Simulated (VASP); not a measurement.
# MgCdO (P4/mmm) in VASP: further runs, part 3 of 3

VASP 6.6.1. The steps go on from the part before.

## (6) Single point, PBE

This run uses another cell than the first one, of 17.74 Å³/atom, 1.193 times its volume.

INCAR

```
SYSTEM = MgCdO
  ALGO = Normal
  EDIFF = 1E-6
  ENCUT = 520
  GGA = PE
  ISIF = 2
  ISMEAR = 0
  LASPH = .True.
  LCHARG = .False.
  LREAL = .False.
  LWAVE = .False.
  NBANDS = 17
  NELM = 60
  PREC = Accurate
  SIGMA = 0.1
```

KPOINTS

```
k-points
0
Gamma
  12 12 12
  0 0 0
```

POSCAR

```
MgCdO
1.0
    3.7597061639      0.0000000000      0.0000000000
    0.0000000000      3.7597061639      0.0000000000
    0.0000000000      0.0000000000      3.7653682689
Mg Cd O
1 1 1
Direct
    0.5000000000      0.5000000000      0.5000000000
    0.0000000000      0.0000000000      0.0000000000
    0.5000000000      0.5000000000      0.0000000000
```

Potentials or basis: VASP PAW PBE potentials, release 64 (Mg, Cd, O).

The run is started by

```sh
$ cat potpaw_PBE.64/Mg/POTCAR potpaw_PBE.64/Cd/POTCAR potpaw_PBE.64/O/POTCAR > POTCAR
$ mpirun -np 1 vasp_std > vasp.out
```

OUTCAR:

```text
SYSTEM = MgCdO
   EDIFF = 1E-6
   ENCUT = 520
   GGA = PE
   ISIF = 2
   ISMEAR = 0
   LASPH = .True.
   LREAL = .False.
   NELM = 60
   PREC = Accurate

 ion  position               nearest neighbor table
   1  0.500  0.500  0.500-   3 1.88   3 1.88   2 3.26   2 3.26   2 3.26   2 3.26   2 3.26   2 3.26
                             2 3.26   2 3.26
   2  0.000  0.000  0.000-   3 2.66   3 2.66   3 2.66   3 2.66   1 3.26   1 3.26   1 3.26   1 3.26
                             1 3.26   1 3.26   1 3.26   1 3.26
   3  0.500  0.500  0.000-   1 1.88   1 1.88   2 2.66   2 2.66   2 2.66   2 2.66

  LATTYP: Found a simple tetragonal cell.
 ALAT       =     3.7597061639
 C/A-ratio  =     1.0015059967

  Lattice vectors:

 A1 = (   3.7597061639,   0.0000000000,   0.0000000000)
 A2 = (   0.0000000000,   3.7597061639,   0.0000000000)
 A3 = (   0.0000000000,   0.0000000000,   3.7653682689)

Analysis of symmetry for initial positions (statically):
=====================================================================
 Subroutine PRICEL returns:
 Original cell was already a primitive cell.

 Routine SETGRP: Setting up the symmetry group for a
 simple tetragonal supercell.

 Subroutine GETGRP returns: Found 16 space group operations
 (whereof 16 operations were pure point group operations)
 out of a pool of 16 trial point group operations.

The static configuration has the point symmetry D_4h.

Analysis of symmetry for dynamics (positions and initial velocities):
=====================================================================
 Subroutine PRICEL returns:
 Original cell was already a primitive cell.

 Routine SETGRP: Setting up the symmetry group for a
 simple tetragonal supercell.

 Subroutine GETGRP returns: Found 16 space group operations
 (whereof 16 operations were pure point group operations)
 out of a pool of 16 trial point group operations.

The dynamic configuration has the point symmetry D_4h.

 Subroutine INISYM returns: Found 16 space group operations
 (whereof 16 operations are pure point group operations),
 and found     1 'primitive' translations

----------------------------------------------------------------------------------------

                                     Primitive cell

  volume of cell :      53.2250

  direct lattice vectors                    reciprocal lattice vectors
     3.759706164  0.000000000  0.000000000     0.265978232  0.000000000  0.000000000
     0.000000000  3.759706164  0.000000000     0.000000000  0.265978232  0.000000000
     0.000000000  0.000000000  3.765368269     0.000000000  0.000000000  0.265578272

  length of vectors
     3.759706164  3.759706164  3.765368269     0.265978232  0.265978232  0.265578272

  position of ions in fractional coordinates (direct lattice)
     0.500000000  0.500000000  0.500000000
     0.000000000  0.000000000  0.000000000
     0.500000000  0.500000000  0.000000000

  ion indices of the primitive-cell ions
   primitive index   ion index
                 1           1
                 2           2
                 3           3

----------------------------------------------------------------------------------------

 KPOINTS: k-points

Automatic generation of k-mesh.
 Grid dimensions read from file:
 generate k-points for:   12   12   12

 Generating k-lattice:

  Cartesian coordinates                     Fractional coordinates (reciprocal lattice)
     0.022164853  0.000000000  0.000000000     0.083333333  0.000000000  0.000000000
     0.000000000  0.022164853  0.000000000     0.000000000  0.083333333  0.000000000
     0.000000000  0.000000000  0.022131523     0.000000000  0.000000000  0.083333333

  Length of vectors
     0.022164853  0.022164853  0.022131523

  Shift w.r.t. Gamma in fractional coordinates (k-lattice)
     0.000000000  0.000000000  0.000000000

 Subroutine IBZKPT returns following result:
 ===========================================

 Found    196 irreducible k-points:

 Following reciprocal coordinates:
            Coordinates               Weight
  0.000000  0.000000  0.000000      1.000000
  0.083333  0.000000  0.000000      4.000000
  0.166667  0.000000  0.000000      4.000000
  0.250000  0.000000  0.000000      4.000000
  0.333333  0.000000  0.000000      4.000000
  0.416667  0.000000  0.000000      4.000000
[... 16 lines left out ...]
  0.333333  0.333333  0.000000      4.000000
  0.416667  0.333333  0.000000      8.000000
 [... further k-points ...]
   k-points           NKPTS =    196   k-points in BZ     NKDIM =    196   number of bands    NBANDS=     17
   number of dos      NEDOS =    301   number of ions     NIONS =      3
   total plane-waves  NPLWV =  21952
   dimension x,y,z NGX =    28 NGY =   28 NGZ =   28
   dimension x,y,z NGXF=    56 NGYF=   56 NGZF=   56
   ions per type =               1   1   1
   NGX,Y,Z   is equivalent  to a cutoff of  12.38, 12.38, 12.36 a.u.
   NGXF,Y,Z  is equivalent  to a cutoff of  24.76, 24.76, 24.72 a.u.
 SYSTEM =  MgCdO
   PREC   = accura    normal or accurate (medium, high low for compatibility)
   ISTART =      0    job   : 0-new  1-cont  2-samecut
   ICHARG =      2    charge: 1-file 2-atom 10-const
   ISPIN  =      1    spin polarized calculation?
   LNONCOLLINEAR =      F non collinear calculations
   LSORBIT =      F    spin-orbit coupling
   LASPH  =      T    aspherical Exc in radial PAW
   ENCUT  =  520.0 eV  38.22 Ry    6.18 a.u.   6.99  6.99  7.00*2*pi/ulx,y,z
   NELM   =     60;   NELMIN=  2; NELMDL= -5     # of ELM steps
   EDIFF  = 0.1E-05   stopping-criterion for ELM
   LREAL  =      F    real-space projection
   EDIFFG = 0.1E-04   stopping-criterion for IOM
   NSW    =      0    number of steps for IOM
   IBRION =     -1    ionic relax: 0-MD 1-quasi-New 2-CG
   NFREE  =      0    steps in history (QN), initial steepest desc. (CG)
   ISIF   =      2    stress and relaxation
   ISYM   =      2    0-nonsym 1-usesym 2-fastsym
   POTIM  = 0.5000    time-step for ionic-motion
   TEBEG  =    0.0;   TEEND  =   0.0 temperature during run
   PSTRESS=    0.0 pullay stress
   NELECT =      20.0000    total number of electrons
   NUPDOWN=      -1.0000    fix difference up-down
   EMIN   =  10.00;   EMAX   =-10.00  energy-range for DOS
   EFERMI =   0.00;   METHOD = LEGACY
   ISMEAR =     0;   SIGMA  =   0.10  broadening in eV -4-tet -1-fermi 0-gaus
   EFERMI_NEDOS =   21; number of points for ismear=-14 and -15
   IALGO  =     38    algorithm
   IMIX   =      4    mixing-type and parameters
     AMIX     =   0.40;   BMIX     =  1.00
     AMIX_MAG =   1.60;   BMIX_MAG =  1.00
  volume/ion in A,a.u.               =      17.74       119.73
  Fermi-wavevector in a.u.,A,eV,Ry     =   1.181353  2.232434 18.988226  1.395595
  Thomas-Fermi vector in A             =   2.317628
   LORBIT       =      0    0 simple, 1 ext, 2 COOP (PROOUT), +10 PAW based schemes
   GGA     = PE    functional components
   LHFCALC =     F    Hartree Fock is set to
   AEXX    =    0.0000 exact exchange contribution
   IVDW    =     0    specifies the selected vdW correction
   LEPSILON=     F    determine dielectric tensor
   LRPA    =     F    only Hartree local field effects (RPA)
 non-spin polarized calculation
 Gauss-broadening in eV      SIGMA  =   0.10
  energy-cutoff  :      520.00
  volume of cell :       53.22
 maximum number of plane-waves:      1472
 NGX is ok and might be reduce to    28
   NGX = 13   NGY = 13   NGZ = 15

 number of electron      19.9999985 magnetization

 Free energy of the ion-electron system (eV)
  ---------------------------------------------------
  ext. energy  EPLUGINS =         0.00000000
  ---------------------------------------------------
  free energy    TOTEN  =       -10.17973636 eV

  energy without entropy =      -10.17718875  energy(sigma->0) =      -10.17846255

 E-fermi :   2.3517     XC(G=0):  -9.7219

 val. band max:        2.3400435237   @ k =   0.1667   0.1667   0.5000
 cond. band min:       2.3598647877   @ k =   0.5000   0.0833   0.1667
 fundamental gap:      0.0198212640
 Fermi energy:         2.3517147036

 k-point     1 :       0.0000    0.0000    0.0000
  band No.  band energies     occupation
      1     -15.8410      2.00000
      2      -6.0940      2.00000
      3      -6.0445      2.00000
      4      -5.8441      2.00000
      5      -5.8441      2.00000
      6      -5.8100      2.00000
[... 9 lines left out ...]
     16      13.9842      0.00000
     17      16.0086      0.00000
[... 441 lines left out ...]
 k-point    24 :       0.4167    0.3333    0.0000
  band No.  band energies     occupation
      1     -15.7020      2.00000
      2      -6.0131      2.00000
      3      -5.9354      2.00000
      4      -5.9059      2.00000
      5      -5.8465      2.00000
      6      -5.7884      2.00000
[... 9 lines left out ...]
     16      12.6237      0.00000
     17      13.3064      0.00000

 [... further k-points ...]
[... 5 lines left out ...]
  --------------------------------------------------------------------------------------
  -------------------------------------------------------------------------------------
  Total        0.0198389      0.0198389     -0.0410033      0.0000000      0.0000000     -0.0000000
  in kB        0.5971905      0.5971905     -1.2342807      0.0000000      0.0000000     -0.0000000
  external PRESSURE =      -0.0132999 kB  Pullay stress =       0.0000000 kB

 VOLUME and BASIS-vectors are now :
 -----------------------------------------------------------------------------
  energy-cutoff  :      520.00
  volume of cell :       53.22
      direct lattice vectors                 reciprocal lattice vectors
     3.759706164  0.000000000  0.000000000     0.265978232  0.000000000  0.000000000
     0.000000000  3.759706164  0.000000000     0.000000000  0.265978232  0.000000000
     0.000000000  0.000000000  3.765368269     0.000000000  0.000000000  0.265578272

 POSITION                                       TOTAL-FORCE (eV/Angst)
 -----------------------------------------------------------------------------------
      1.87985      1.87985      1.88268         0.000000      0.000000      0.000000
      0.00000      0.00000      0.00000         0.000000      0.000000      0.000000
      1.87985      1.87985      0.00000         0.000000      0.000000      0.000000
 -----------------------------------------------------------------------------------
    total drift:                               -0.000000      0.000000     -0.000000

  FREE ENERGIE OF THE ION-ELECTRON SYSTEM (eV)
  ---------------------------------------------------
  free  energy   TOTEN  =       -10.1797363551 eV

  energy  without entropy=      -10.1771887537  energy(sigma->0) =      -10.17846255
```

stdout:

```text
POSCAR found type information on POSCAR MgCdO
 POSCAR found :  3 types and       3 ions
 scaLAPACK will be used
 LDA part: xc-table for (Slater+PW92), standard interpolation
 POSCAR, INCAR and KPOINTS ok, starting setup
 FFT: planning ... GRIDC
 FFT: planning ... GRID_SOFT
 FFT: planning ... GRID
 WAVECAR not read
 entering main loop
```

Run time: 2.1 min. Hardware: 1 thread of Intel Xeon Platinum 8259CL at 2.50GHz (Skylake/Cascade Lake), shared host; peak memory 0.32 GiB.

Results:

```
Free energy            : -10.1797 eV
Pressure               : 0.0 GPa
Band gap on the k mesh : zero (band 10 reaches 3.12 eV, above the bottom of band 11 at 1.57 eV)
```

Levels at points of the mesh, in eV from the Fermi level:
```csv
k point,band 8,band 9,band 10,band 11,band 12,band 13
"(0.00, 0.00, 0.00)",-4.17,-3.39,-3.39,5.43,5.72,6.15
"(0.50, 0.00, 0.00)",-3.87,-2.56,-0.57,0.23,5.87,5.88
"(0.50, 0.50, 0.00)",-4.66,-3.90,-1.78,2.63,2.63,4.83
"(0.00, 0.00, 0.50)",-3.27,-3.27,-1.59,-0.76,6.96,7.15
"(0.50, 0.00, 0.50)",-4.70,-2.51,-1.12,2.23,2.89,3.16
"(0.50, 0.50, 0.50)",-4.23,-4.23,0.64,1.25,2.59,2.59
```

## (7) Single point, PBE

INCAR

```
SYSTEM = MgCdO
ALGO     = Normal         ! electronic algorithm
EDIFF    = 1E-6           ! SCF threshold, eV
ENCUT    = 600            ! plane-wave cutoff, eV
GGA      = PE             ! functional
GGA_COMPAT= .FALSE.      
ISIF     = 2              ! what is computed and relaxed
ISMEAR   = 0              ! smearing method
LASPH    = .TRUE.         ! aspherical terms in the spheres
LCHARG   = .FALSE.        ! write CHGCAR
LREAL    = .FALSE.        ! projectors in reciprocal space
LWAVE    = .FALSE.        ! write WAVECAR
NBANDS   = 25             ! bands
NELM     = 120            ! most SCF steps
PREC     = Accurate       ! precision mode
SIGMA    = 0.1            ! smearing width, eV
```

KPOINTS

```
k-points
0
G
  6 6 4
  0 0 0
```

POSCAR

```
MgCdO
1.0
    3.1668507700      0.0000000000      0.0000000000
    0.0000000000      3.1668507700      0.0000000000
    0.0000000000      0.0000000000      4.4484737900
Mg Cd O
1 1 1
Direct
    0.5000000000      0.5000000000      0.5000000000
    0.0000000000      0.0000000000      0.0000000000
    0.5000000000      0.5000000000      0.0000000000
```

Potentials or basis: VASP PAW PBE potentials, release 64 (Mg_sv, Cd_sv_GW, O).

The run is started by

```sh
$ cat potpaw_PBE.64/Mg_sv/POTCAR potpaw_PBE.64/Cd_sv_GW/POTCAR potpaw_PBE.64/O/POTCAR > POTCAR
$ mpirun -np 1 vasp_std > vasp.out
```

Wall time 29 s (1 thread of Intel Xeon Platinum 8488C (Sapphire Rapids), shared host); peak memory 0.21 GiB.

The run converged. Its results:

```yaml
Free_energy: -9.2905 eV
Pressure: 11.4 GPa
Band_gap_on_the_k_mesh: zero (band 18 reaches 7.19 eV, above the bottom of band 19 at 4.04 eV)
```

Stress tensor (GPa, compression positive):
```
19.58  0.00  0.00
 0.00 19.58  0.00
 0.00  0.00 -4.93
```

Levels at points of the mesh, in eV from the Fermi level:
```
           k point  band 16  band 17  band 18  band 19  band 20  band 21
(0.00, 0.00, 0.00)    -4.90    -4.45    -4.45     3.06     3.45     7.34
(0.50, 0.00, 0.00)    -4.31    -2.03    -0.90     0.26     2.47     7.14
(0.50, 0.50, 0.00)    -6.38    -4.70    -0.33     2.27     2.27     5.22
(0.00, 0.00, 0.50)    -4.43    -4.43    -1.99    -1.74     7.49     9.16
(0.50, 0.00, 0.50)    -4.75    -2.24    -2.03     1.67     3.08     3.69
(0.50, 0.50, 0.50)    -6.27    -5.05     1.41     1.47     2.15     2.15
```

Caveat: the cutoff is under 1.25 times the usual one of these potentials, so pressure, stress and relaxed cells hold a basis-set (Pulay) error.

## (8) The runs side by side

| task | potentials or basis | cell | k mesh | cutoff (eV) | smearing | second run | gap on the mesh (eV) | pressure (GPa) |
| --- | --- | --- | --- | --- | --- | --- | --- | --- |
| single point | VASP PAW PBE potentials, release 64 (Mg, Cd, O) | a = 3.167, b = 3.167, c = 4.448 Å, 3 atoms | 6 × 6 × 4 | 520 | gaussian 0.1 eV | - | none | 12.7 |
| single point | VASP PAW PBE potentials, release 64 (Mg, Cd, O) | a = 3.742, b = 3.742, c = 3.779 Å, 3 atoms | 6 × 6 × 4 | 520 | gaussian 0.1 eV | - | none | 0.1 |
| relaxation of cell and atoms | VASP PAW PBE potentials, release 64 (Mg, Cd, O) | relaxed from a = 3.167, b = 3.167, c = 4.448 Å, 3 atoms | 6 × 6 × 4 | 600 | gaussian 0.1 eV | - | none | 0.0 |
| single point | VASP PAW PBE potentials, release 64 (Mg, Cd, O) | a = 3.760, b = 3.760, c = 7.531 Å, 6 atoms | 6 × 6 × 4 | 520 | gaussian 0.2 eV | - | none | 0.1 |
| single point | VASP PAW PBE potentials, release 64 (Mg, Cd, O) | a = 3.760, b = 3.760, c = 3.765 Å, 3 atoms | 12 × 12 × 12 | 520 | gaussian 0.1 eV | - | none | 0.0 |
| single point | VASP PAW PBE potentials, release 64 (Mg_sv, Cd_sv_GW, O) | a = 3.167, b = 3.167, c = 4.448 Å, 3 atoms | 6 × 6 × 4 | 600 | gaussian 0.1 eV | valence_matched | none | 11.4 |

Alike in all rows: level PBE; no spin polarisation.

Caveats: some runs use coarse meshes; the volume moved by over 15 % at a fixed basis, so the end points are rough (some runs); the cutoff is under 1.25 times the usual one of these potentials, so pressure, stress and relaxed cells hold a basis-set (Pulay) error (some runs).

Total energies depend on the potentials used, so only differences within one code and one set of settings carry meaning.

The «fundamental gap» in VASP's log is the distance between the sampled levels on either side of the Fermi energy, which even a metal has on a finite mesh.

Checking the settings:

A setting needs another look in one of the VASP runs behind these results (MgCdO, PBE, 6×6×4 mesh, Mg_sv Cd_sv_GW). ENCUT = 600 eV leaves little margin over the default cutoff (ENMAX) of the Mg_sv potential. An incomplete basis shows most in the stress, where it acts as a false pressure (Pulay stress), and so also in a relaxed cell. The usual choice for stresses is about 1.3 times the largest ENMAX.

The run was repeated with this line in the INCAR, and nothing else changed:

```
ENCUT = 650
```

|  | first run | second run |
| --- | --- | --- |
| pressure (GPa) | 11.41 | 11.57 |

Here the values hardly move, which could only be known by checking.

Both runs used VASP 6.6.1, the later one in a build with local bug fixes that don't change this comparison. The second took 40 s on one core of an Intel Xeon Platinum 8375C, on a shared host.
